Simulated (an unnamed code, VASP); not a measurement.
## Cross-check of GaP between VASP and the unnamed code

Aim: how closely do two programs agree when they are given the same cell, functional and k mesh? The cell is taken from a series of runs on this material, whose earlier steps may have relaxed, scaled, displaced or heated it; both programs get it as it stands.

Main program and level: unnamed code; plane waves, with VASP 6.6.1 beside it; LDA.

## (1) The structure

The cell holds 2 atoms: 1 Ga and 1 P. Its edges and angles: a = 3.903 Å, b = 3.846 Å, c = 24.600 Å, α = 90.0°, β = 90.0°, γ = 120.5°. Vacuum lies along c.

## (2) VASP: zone-centre phonons, LDA, pair 1

Second derivatives magnify differences that forces hide, and they need a tight electronic threshold.

Lines of VASP's logs that name or quote its potential files are left out.

INCAR

```
SYSTEM = GaP
PREC = Accurate
ENCUT = 500
EDIFF = 1E-08
NELM = 120
ISMEAR = 0
SIGMA = 0.01
LREAL = .FALSE.
ALGO = Normal
GGA = CA
NBANDS = 15
LORBIT = 11
LWAVE = .FALSE.
LCHARG = .FALSE.
ISIF = 2
LDIPOL = .TRUE.
IDIPOL = 3
DIPOL = 0.5 0.5 0.407
LVHAR = .TRUE.
IBRION = 8
LASPH = .TRUE.
GGA_COMPAT = .FALSE.
EFERMI = MIDGAP
NELMDL = -8
KPAR = 2
```

POSCAR

```
GaP
1.0
    3.9031171330      0.0000000000      0.0000000000
   -1.9515585665      3.3139201874      0.0000000000
    0.0000000000      0.0000000000     24.6000000000
Ga P
1 1
Direct
    0.3322440894      0.6644881789      0.4125704430
    0.6677559106      0.3355118211      0.4004376871
```

KPOINTS

```
Automatic mesh
0
Gamma
9 9 1
0 0 0
```

The projector-augmented-wave data sets are Ga_d and P (LDA family, release 64).

Run with:

```
$ mpirun -np 2 vasp_std
```

Numbers of over 12 decimals in the logs are rounded to 6 here.

The log of the run:

```text
[banner, memory and clock lines left out]
running    2 mpi-ranks, on    1 nodes
 distrk:  each k-point on    1 cores,    2 groups
 distr:  one band on    1 cores,    1 groups

 POSCAR found type information on POSCAR GaP
 POSCAR found :  2 types and       2 ions
 LDA part: xc-table for (Slater(with rela. corr.)+CA(PZ))
 , standard interpolation
 POSCAR, INCAR and KPOINTS ok, starting setup
 FFT: planning ... GRIDC
 FFT: planning ... GRID_SOFT
 FFT: planning ... GRID
 WAVECAR not read
 entering main loop
       N       E                     dE             d eps       ncg     rms          rms(c)
DAV:   1     0.800654304741E+02    0.80065E+02   -0.70172E+03   894   0.845E+02
DAV:   2    -0.132257981389E+01   -0.81388E+02   -0.76743E+02   925   0.176E+02
DAV:   3    -0.946647360626E+01   -0.81439E+01   -0.81020E+01   997   0.579E+01
DAV:   4    -0.983469869892E+01   -0.36823E+00   -0.36775E+00  1107   0.134E+01
DAV:   5    -0.983999316079E+01   -0.52945E-02   -0.52936E-02   994   0.145E+00
DAV:   6    -0.984015823065E+01   -0.16507E-03   -0.16506E-03  1121   0.310E-01
DAV:   7    -0.984016100414E+01   -0.27735E-05   -0.27732E-05  1043   0.352E-02
DAV:   8    -0.984016109450E+01   -0.90359E-07   -0.90366E-07  1177   0.724E-03    0.449E+00
DAV:   9    -0.937369712426E+01    0.46646E+00   -0.92595E-01  1062   0.136E+01    0.290E+00
DAV:  10    -0.931150016714E+01    0.62197E-01   -0.31058E-01  1030   0.339E+00    0.916E-01
DAV:  11    -0.930421971657E+01    0.72805E-02   -0.34121E-02  1010   0.221E+00    0.353E-01
DAV:  12    -0.930306910217E+01    0.11506E-02   -0.47753E-03  1175   0.694E-01    0.159E-01
DAV:  13    -0.930310393037E+01   -0.34828E-04   -0.56337E-04  1158   0.243E-01    0.745E-02
DAV:  14    -0.930316312408E+01   -0.59194E-04   -0.75279E-04   990   0.206E-01    0.478E-02
[...]
DAV:  23    -0.930454616192E+01   -0.12341E-04   -0.64387E-07   869   0.272E-03    0.106E-03
DAV:  24    -0.930454749228E+01   -0.13304E-05   -0.29093E-08   865   0.113E-03    0.114E-03
DAV:  25    -0.930454912989E+01   -0.16376E-05   -0.44076E-08   825   0.753E-04    0.234E-04
DAV:  26    -0.930454943038E+01   -0.30049E-06   -0.75460E-09   865   0.661E-04    0.117E-04
DAV:  27    -0.930454958287E+01   -0.15249E-06   -0.28671E-09   683   0.362E-04    0.139E-04
DAV:  28    -0.930454961329E+01   -0.30419E-07   -0.48086E-10   753   0.139E-04    0.631E-05
DAV:  29    -0.930454963577E+01   -0.22487E-07   -0.34420E-10   697   0.124E-04    0.318E-05
DAV:  30    -0.930454963734E+01   -0.15634E-08   -0.20674E-11   718   0.101E-04
   1 F= -.93045496E+01 E0= -.93045496E+01  d E =0.000000E+00
 Linear response reoptimize wavefunctions to high precision
DAV:   1    -0.930454964074E+01   -0.34033E-08    0.30970E-12   760   0.466E-05
DAV:   2    -0.930454964072E+01    0.20918E-10    0.66903E-11   760   0.255E-05
 Linear response DOF=           6
 Linear response progress:
  Degree of freedom:   1/  6
       N       E                     dE             d eps       ncg     rms          rms(c)
RMM:   1    -0.169185085258E+00   -0.16919E+00   -0.29474E-02  1508   0.816E+00
RMM:   2    -0.166843042068E+00    0.23420E-02   -0.38726E-02  2371   0.149E+00    0.768E-02
RMM:   3    -0.166781527989E+00    0.61514E-04   -0.28483E-03  2568   0.369E-01    0.621E-02
RMM:   4    -0.166598487572E+00    0.18304E-03   -0.31480E-04  2536   0.141E-01    0.135E-02
RMM:   5    -0.166564585708E+00    0.33902E-04   -0.73610E-05  2628   0.565E-02    0.371E-03
RMM:   6    -0.166550318088E+00    0.14268E-04   -0.14788E-05  2665   0.245E-02    0.113E-03
RMM:   7    -0.166548357238E+00    0.19608E-05   -0.40971E-06  2693   0.112E-02    0.525E-04
RMM:   8    -0.166546056425E+00    0.23008E-05   -0.96682E-07  2661   0.543E-03    0.138E-04
RMM:   9    -0.166545393455E+00    0.66297E-06   -0.23823E-07  2713   0.269E-03    0.716E-05
RMM:  10    -0.166545346342E+00    0.47112E-07   -0.62123E-08  2685   0.137E-03    0.375E-05
RMM:  11    -0.166545185075E+00    0.16127E-06   -0.44429E-08  2666   0.716E-04    0.127E-05
RMM:  12    -0.166545189289E+00   -0.42141E-08   -0.13260E-09  2657   0.379E-04    0.122E-05
 first order change of Fermi-energy   0.21716E-03
 force on displaced ion       1 direction 1 : -13.908   0.005  -0.000
 Linear response progress:
  Degree of freedom:   2/  6
       N       E                     dE             d eps       ncg     rms          rms(c)
RMM:   1    -0.169153002504E+00   -0.16915E+00   -0.27805E-02   920   0.820E+00
RMM:   2    -0.166611988721E+00    0.25410E-02   -0.39071E-02  1446   0.152E+00    0.756E-02
RMM:   3    -0.166579513615E+00    0.32475E-04   -0.33143E-03  1557   0.393E-01    0.616E-02
RMM:   4    -0.166424562477E+00    0.15495E-03   -0.38623E-04  1578   0.147E-01    0.216E-02
RMM:   5    -0.166370207393E+00    0.54355E-04   -0.64785E-05  1597   0.553E-02    0.410E-03
RMM:   6    -0.166357049472E+00    0.13158E-04   -0.12150E-05  1619   0.235E-02    0.116E-03
RMM:   7    -0.166354461771E+00    0.25877E-05   -0.33147E-06  1638   0.103E-02    0.492E-04
RMM:   8    -0.166352501501E+00    0.19603E-05   -0.74003E-07  1625   0.493E-03    0.896E-05
RMM:   9    -0.166352051420E+00    0.45008E-06   -0.28682E-07  1640   0.245E-03    0.497E-05
RMM:  10    -0.166351952725E+00    0.98695E-07   -0.13081E-07  1642   0.124E-03    0.297E-05
[...]
RMM:  12    -0.168386075660E+00    0.46179E-05   -0.72461E-07  1448   0.214E-03    0.278E-04
RMM:  13    -0.168382228608E+00    0.38471E-05   -0.12448E-07  1509   0.101E-03    0.159E-04
RMM:  14    -0.168378655441E+00    0.35732E-05   -0.69691E-08  1458   0.681E-04    0.861E-05
RMM:  15    -0.168378487856E+00    0.16758E-06   -0.65702E-09  1562   0.298E-04    0.422E-05
RMM:  16    -0.168378201366E+00    0.28649E-06   -0.23049E-09  1497   0.162E-04    0.266E-05
RMM:  17    -0.168378364808E+00   -0.16344E-06   -0.87011E-10  1542   0.970E-05    0.197E-05
RMM:  18    -0.168378896591E+00   -0.53178E-06   -0.41860E-10  1432   0.776E-05    0.120E-05
RMM:  19    -0.168379238709E+00   -0.34212E-06   -0.16095E-10  1483   0.539E-05    0.626E-06
RMM:  20    -0.168379509197E+00   -0.27049E-06   -0.16959E-10  1525   0.395E-05    0.540E-06
RMM:  21    -0.168379585169E+00   -0.75972E-07   -0.13503E-10  1487   0.322E-05    0.165E-06
RMM:  22    -0.168379611898E+00   -0.26730E-07   -0.13247E-10  1511   0.266E-05    0.977E-07
RMM:  23    -0.168379622809E+00   -0.10910E-07   -0.16861E-10  1507   0.243E-05    0.457E-07
RMM:  24    -0.168379623785E+00   -0.97587E-09   -0.17016E-10  1465   0.238E-05    0.217E-07
 first order change of Fermi-energy   0.61901E+00
 force on displaced ion       1 direction 3 :   0.000   0.037   4.195
 Linear response progress:
  Degree of freedom:   4/  6
       N       E                     dE             d eps       ncg     rms          rms(c)
RMM:   1    -0.525102414665E-01   -0.52510E-01    0.60195E-03  2868   0.202E+00
RMM:   2    -0.482805914019E-01    0.42297E-02   -0.92846E-03  2302   0.675E-01    0.139E-01
RMM:   3    -0.484961332458E-01   -0.21554E-03   -0.95290E-04  2429   0.240E-01    0.698E-02
RMM:   4    -0.487893665760E-01   -0.29323E-03   -0.18214E-04  2394   0.900E-02    0.117E-02
RMM:   5    -0.487800550598E-01    0.93115E-05   -0.14245E-05  2659   0.283E-02    0.693E-03
RMM:   6    -0.487576957947E-01    0.22359E-04   -0.31696E-06  2542   0.110E-02    0.247E-03
RMM:   7    -0.487778824497E-01   -0.20187E-04   -0.81022E-07  2570   0.562E-03    0.731E-04
RMM:   8    -0.487766487484E-01    0.12337E-05   -0.11402E-07  2686   0.193E-03    0.279E-04
RMM:   9    -0.487765516700E-01    0.97078E-07   -0.34675E-08  2624   0.758E-04    0.678E-05
RMM:  10    -0.487763403355E-01    0.21133E-06   -0.73944E-09  2596   0.351E-04    0.198E-05
RMM:  11    -0.487765242876E-01   -0.18395E-06   -0.25202E-09  2644   0.155E-04    0.157E-05
RMM:  12    -0.487765303560E-01   -0.60684E-08   -0.43307E-10  2570   0.749E-05    0.382E-06
 first order change of Fermi-energy  -0.42333E-03
 force on displaced ion       2 direction 1 : -13.989   0.008  -0.001
 Linear response progress:
  Degree of freedom:   5/  6
       N       E                     dE             d eps       ncg     rms          rms(c)
RMM:   1    -0.517740210562E-01   -0.51774E-01    0.91711E-03  1726   0.202E+00
RMM:   2    -0.480640645161E-01    0.37100E-02   -0.10707E-02  1409   0.687E-01    0.138E-01
RMM:   3    -0.482072866872E-01   -0.14322E-03   -0.11341E-03  1483   0.252E-01    0.689E-02
RMM:   4    -0.484940822427E-01   -0.28680E-03   -0.18194E-04  1471   0.894E-02    0.117E-02
RMM:   5    -0.484943105376E-01   -0.22829E-06   -0.14997E-05  1619   0.280E-02    0.782E-03
RMM:   6    -0.484704464740E-01    0.23864E-04   -0.45793E-06  1547   0.117E-02    0.246E-03
RMM:   7    -0.484923283421E-01   -0.21882E-04   -0.13146E-06  1551   0.624E-03    0.107E-03
RMM:   8    -0.484914615827E-01    0.86676E-06   -0.25080E-07  1583   0.232E-03    0.406E-04
RMM:   9    -0.484913084282E-01    0.15315E-06   -0.58247E-08  1648   0.891E-04    0.145E-04
RMM:  10    -0.484909521111E-01    0.35632E-06   -0.54037E-09  1504   0.400E-04    0.262E-05
RMM:  11    -0.484912163223E-01   -0.26421E-06   -0.66303E-09  1606   0.184E-04    0.746E-06
RMM:  12    -0.484912591801E-01   -0.42858E-07   -0.19100E-09  1582   0.887E-05    0.157E-05
RMM:  13    -0.484912655658E-01   -0.63857E-08   -0.86720E-10  1566   0.491E-05    0.349E-06
 first order change of Fermi-energy  -0.98876E-04
 force on displaced ion       2 direction 2 :   0.000 -14.295   0.043
 Linear response progress:
  Degree of freedom:   6/  6
       N       E                     dE             d eps       ncg     rms          rms(c)
RMM:   1    -0.627017605062E-01   -0.62702E-01    0.67497E-04  1600   0.113E+00
RMM:   2    -0.620765316836E-01    0.62523E-03   -0.30007E-03  1455   0.335E-01    0.728E-02
RMM:   3    -0.616596697453E-01    0.41686E-03   -0.88639E-04  1545   0.144E-01    0.407E-02
RMM:   4    -0.617228642189E-01   -0.63194E-04   -0.90616E-05  1581   0.542E-02    0.234E-02
RMM:   5    -0.619029850948E-01   -0.18012E-03   -0.14049E-05  1571   0.208E-02    0.404E-03
RMM:   6    -0.619506054106E-01   -0.47620E-04   -0.12502E-06  1593   0.667E-03    0.293E-03
RMM:   7    -0.620450229688E-01   -0.94418E-04   -0.42431E-06  1549   0.679E-03    0.121E-03
RMM:   8    -0.620632995197E-01   -0.18277E-04   -0.94081E-07  1485   0.335E-03    0.849E-04
RMM:   9    -0.620859095009E-01   -0.22610E-04   -0.12506E-06  1515   0.232E-03    0.436E-04
RMM:  10    -0.620898465172E-01   -0.39370E-05   -0.68426E-07  1500   0.169E-03    0.261E-04
RMM:  11    -0.620873089863E-01    0.25375E-05   -0.32051E-07  1454   0.107E-03    0.144E-04
RMM:  12    -0.620841503355E-01    0.31587E-05   -0.10569E-07  1491   0.590E-04    0.854E-05
RMM:  13    -0.620813850443E-01    0.27653E-05   -0.39629E-08  1472   0.414E-04    0.416E-05
RMM:  14    -0.620800874214E-01    0.12976E-05   -0.15999E-08  1568   0.233E-04    0.180E-05
RMM:  15    -0.620797197054E-01    0.36772E-06   -0.12504E-09  1454   0.115E-04    0.975E-06
RMM:  16    -0.620795430859E-01    0.17662E-06   -0.64704E-10  1567   0.639E-05    0.488E-06
RMM:  17    -0.620796874732E-01   -0.14439E-06   -0.34070E-11  1569   0.320E-05    0.302E-06
RMM:  18    -0.620799854690E-01   -0.29800E-06    0.29911E-11  1524   0.275E-05    0.313E-06
RMM:  19    -0.620801620979E-01   -0.17663E-06    0.17543E-10  1478   0.245E-05    0.176E-06
RMM:  20    -0.620803181702E-01   -0.15607E-06    0.21495E-10  1507   0.184E-05    0.889E-07
RMM:  21    -0.620803453954E-01   -0.27225E-07    0.24978E-10  1480   0.164E-05    0.485E-07
RMM:  22    -0.620803719928E-01   -0.26597E-07    0.19888E-10  1490   0.151E-05    0.220E-07
RMM:  23    -0.620803768951E-01   -0.49023E-08    0.19234E-10  1375   0.149E-05    0.794E-08
 first order change of Fermi-energy  -0.36859E+00
 force on displaced ion       2 direction 3 :  -0.000   0.047  -2.787
 Linear response finished
```

OUTCAR, selected parts (step 2):

```text
ion  position               nearest neighbor table
   1  0.332  0.664  0.413-   2 2.24   2 2.26   2 2.26
   2  0.668  0.336  0.400-   1 2.24   1 2.26   1 2.26

  LATTYP: Found a base centered orthorhombic cell.
 ALAT       =     3.9031171330
 B/A-ratio  =     1.6980890270
 C/A-ratio  =     6.3026548171

 Subroutine GETGRP returns: Found  2 space group operations
 (whereof  2 operations were pure point group operations)

The static configuration has the point symmetry C_1h.

 Found     25 irreducible k-points:

   k-points           NKPTS =     25   k-points in BZ     NKDIM =     25   number of bands    NBANDS=     15

   dimension x,y,z NGX =    28 NGY =   28 NGZ =  180
   dimension x,y,z NGXF=    56 NGYF=   56 NGZF=  360

   ENCUT  =  500.0 eV  36.75 Ry    6.06 a.u.   7.12  7.01 44.85*2*pi/ulx,y,z

   NELECT =      18.0000    total number of electrons

 k-points in reciprocal lattice and weights: Automatic mesh
   0.00000000  0.00000000  0.00000000       0.012
   0.11111111 -0.00000000  0.00000000       0.049
   0.22222222 -0.00000000  0.00000000       0.049
   0.33333333  0.00000000  0.00000000       0.049
   0.44444444 -0.00000000  0.00000000       0.049
   0.00000000  0.11111111  0.00000000       0.025
   0.11111111  0.11111111  0.00000000       0.049
   0.22222222  0.11111111  0.00000000       0.049
   0.33333333  0.11111111  0.00000000       0.049
[...]
0.00000000  0.44444444  0.00000000       0.025
   0.11111111  0.44444444  0.00000000       0.025

 dipolmoment           0.000000      0.000000     -0.040278 electrons x Angstroem

 average (electrostatic) potential at core
       1 -75.3751       2 -93.0536

  Total       -1.0729024     -0.3515731     -0.0044190      0.0000000     -0.0000819      0.0000000
  in kB       -5.4023418     -1.7702616     -0.0222509      0.0000000     -0.0004125      0.0000000
  external PRESSURE =      -2.3982848 kB  Pullay stress =       0.0000000 kB

  energy-cutoff  :      500.00
  volume of cell :      318.19
      direct lattice vectors                 reciprocal lattice vectors
     3.903117133  0.000000000  0.000000000     0.256205480  0.150878709  0.000000000
    -1.951558566  3.313920187  0.000000000     0.000000000  0.301757418  0.000000000
     0.000000000  0.000000000 24.600000000     0.000000000  0.000000000  0.040650407

 POSITION                                       TOTAL-FORCE (eV/Angst)
 -----------------------------------------------------------------------------------
     -0.00000      2.20206     10.14923        -0.000000      0.000111      0.001293
      1.95156      1.11186      9.85077         0.000000     -0.000111     -0.001293
 -----------------------------------------------------------------------------------
    total drift:                               -0.000001      0.000545      0.000106

 Eigenvectors and eigenvalues of the dynamical matrix
 ----------------------------------------------------

   1 f  =   12.760883 THz    80.178995 2PiTHz  425.657252 cm-1    52.774749 meV
             X         Y         Z           dx          dy          dz
     -0.000000  2.202061 10.149233    -0.000000   -0.554357    0.001358
      1.951559  1.111859  9.850767     0.000000    0.832272   -0.002979

   2 f  =   12.614634 THz    79.260084 2PiTHz  420.778905 cm-1    52.169912 meV
             X         Y         Z           dx          dy          dz
     -0.000000  2.202061 10.149233     0.553505   -0.000000    0.000000
      1.951559  1.111859  9.850767    -0.832846    0.000000   -0.000000

   3 f  =    4.728402 THz    29.709425 2PiTHz  157.722509 cm-1    19.555090 meV
             X         Y         Z           dx          dy          dz
     -0.000000  2.202061 10.149233     0.000000   -0.001721    0.099454
      1.951559  1.111859  9.850767     0.000000    0.002253    0.995038

   4 f/i=    0.003882 THz     0.024392 2PiTHz    0.129491 cm-1     0.016055 meV
             X         Y         Z           dx          dy          dz
     -0.000000  2.202061 10.149233     0.000000   -0.832277   -0.000241
      1.951559  1.111859  9.850767     0.000000   -0.554360   -0.000160

   5 f/i=    0.016791 THz     0.105504 2PiTHz    0.560102 cm-1     0.069444 meV
             X         Y         Z           dx          dy          dz
     -0.000000  2.202061 10.149233     0.832846    0.000000    0.000000
      1.951559  1.111859  9.850767     0.553505    0.000000    0.000000

   6 f/i=    3.882814 THz    24.396442 2PiTHz  129.516746 cm-1    16.058023 meV
             X         Y         Z           dx          dy          dz
     -0.000000  2.202061 10.149233    -0.000000    0.000727    0.995041
      1.951559  1.111859  9.850767    -0.000000   -0.001495   -0.099450

 ELASTIC MODULI CONTR FROM IONIC RELAXATION (kBar)
 Direction    XX          YY          ZZ          XY          YZ          ZX
 --------------------------------------------------------------------------------
 XX        -205.3039   -134.4386   -199.6581     -0.0000    -12.4763     -0.0000
 YY        -134.4386   -210.0401   -196.0016     -0.0000     13.7111     -0.0000
 ZZ        -199.6581   -196.0016   -229.0746     -0.0000     -0.4293     -0.0000
 XY          -0.0000     -0.0000     -0.0000    -29.7951     -0.0000    -13.9412
 YZ         -12.4763     13.7111     -0.4293     -0.0000     -4.6823     -0.0000
 ZX          -0.0000     -0.0000     -0.0000    -13.9412     -0.0000     -6.5231
 --------------------------------------------------------------------------------

 vacuum level on the upper side and lower side of the slab         0.959         1.523
```

The gap is read on the k-mesh alone, so it is an upper bound where the band edges lie off the mesh. Energies printed during the response cycles are not total energies of the cell.

## Rerun: the dipole correction in a response run

The input of VASP's phonon run in step 2 combines linear response (IBRION = 8) with the dipole correction (LDIPOL). VASP doesn't warn of that, but in this version the combination can spoil the modes that move atoms along the normal. The modes show it: a free slab can be moved in any direction at no cost, so three of them must be zero, yet only two lie within 10 cm⁻¹ of zero.

The rerun leaves the dipole correction out. Changes to INCAR:

```diff
-LDIPOL = .TRUE.
-IDIPOL = 3
-DIPOL = 0.5 0.5 0.407
-LVHAR = .TRUE.
-KPAR = 2
+KPAR = 4
```

KPAR shares the k points among the ranks. The runs side by side:

| run | LDIPOL |
| --- | --- |
| first run | on |
| rerun | off |
| finite displacements | on |

The modes in cm⁻¹, with imaginary ones negative and each column sorted, so that a row need not be the same vibration throughout:

| no. | first run | rerun | finite displacements |
| --- | --- | --- | --- |
| 1 | -129.5 | -0.9 | -1.2 |
| 2 | -0.6 | -0.6 | -0.3 |
| 3 | -0.1 | -0.1 | -0.1 |
| 4 | 157.7 | 103.1 | 103.5 |
| 5 | 420.8 | 420.8 | 421.0 |
| 6 | 425.7 | 425.7 | 425.6 |

Finite displacements (IBRION = 6) are an independent check, and do work with the dipole correction. Row by row, the rerun and that check differ by at most 0.5 cm⁻¹. Differences are taken before rounding. The first run was on 2 MPI ranks of Intel Xeon 6975P-C (Granite Rapids), shared host. The new runs used another build of VASP 6.6.1, on 4 MPI ranks of AMD EPYC (Zen 4) in a virtual machine, shared host.

Row by row, the first run and the rerun differ most at no. 1 (-129.5 against -0.9 cm⁻¹) and no. 4 (157.7 against 103.1 cm⁻¹). These values supersede the first ones. Other numbers and conclusions above still rest on the first settings, and may be off too.

(Part 1 of 3 ends here.)

[Lines on the potential files, build, host, timing and source positions are cut from VASP's logs without a mark.]

[Logs are printed without paths, hosts, clocks, repeated set-up lines and the standing remarks that a program may print on its own settings, such as how far it seeks lower states.]

[Hosts, paths, dates, database ids (printed as entryN), source tags and the programs' standing remarks are cut or masked in the printed files.]

[VASP runs that did not converge can be left out without a line of their own.]
